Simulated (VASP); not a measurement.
Crystal: MgCd5O6.

```xyz
12
Lattice="3.3288 0.0000 0.0000 0.0000 3.3288 0.0000 0.0000 0.0000 14.1065" Properties=species:S:1:pos:R:3 pbc="T T T"
Mg    1.6644    1.6644    7.0533
Cd    0.0000    0.0000    9.3150
Cd    1.6644    1.6644   11.6758
Cd    0.0000    0.0000    0.0000
Cd    1.6644    1.6644    2.4307
Cd    0.0000    0.0000    4.7915
O     0.0000    0.0000   11.6977
O     1.6644    1.6644    0.0000
O     0.0000    0.0000    2.4088
O     1.6644    1.6644    4.9017
O     0.0000    0.0000    7.0533
O     1.6644    1.6644    9.2048
```

Base run:

```yaml
Program: VASP 6.6.1
Functional: PBE
Potentials_or_basis: VASP PAW PBE potentials, release 64 (Mg_sv, Cd_sv_GW, O)
Cutoff: 750 eV
k_mesh: 6 × 6 × 2
Occupations: gaussian, width 0.1 eV
Spin: no spin polarisation
```

Its results: band gap on the k mesh zero (bands 73 and 74 overlap by 0.36 eV); pressure -0.3 GPa; largest force 0.018 eV/Å.

Problem. The run is repeated on the same cell with these changes: cutoff from 750 eV to 600 eV. What comes out?

Solution. Band gap on the k mesh zero (bands 73 and 74 overlap by 0.36 eV); pressure -0.7 GPa; largest force 0.021 eV/Å.

Caveats: semilocal functionals underestimate gaps, so a narrow gap can read as zero; the cutoff is under 1.25 times the usual one of these potentials, so pressure, stress and relaxed cells hold a basis-set (Pulay) error (at least some runs).

A second look at the settings:

A setting needs another look in one of the VASP runs behind these results (MgCd5O6, PBE, 6×6×2 mesh, Mg_sv Cd_sv_GW). ENCUT = 600 eV leaves little margin over the default cutoff (ENMAX) of the Mg_sv potential. An incomplete basis shows most in the stress, where it acts as a false pressure (Pulay stress), and so also in a relaxed cell. The usual choice for stresses is about 1.3 times the largest ENMAX.

The run was repeated with this line in the INCAR, and nothing else changed:

```
ENCUT = 650
```

|  | first run | second run |
| --- | --- | --- |
| pressure (GPa) | -0.69 | -0.30 |
| largest force on an atom (eV/Å) | 0.021 | 0.019 |

With the change the pressure rises by 0.39 GPa. As far as this setting goes, the second run's values are the better ones. The other settings and the input cell are as before, and weren't tested.

Both runs used VASP 6.6.1, the later one in a build with local bug fixes that don't change this comparison. The second took 8.4 min on one core of an Intel Xeon 6975P-C, on a shared host.

Launch command of the runs:

```sh
cat potpaw_PBE.64/Mg_sv/POTCAR potpaw_PBE.64/Cd_sv_GW/POTCAR potpaw_PBE.64/O/POTCAR > POTCAR
mpirun -np 1 vasp_std > vasp.out
```
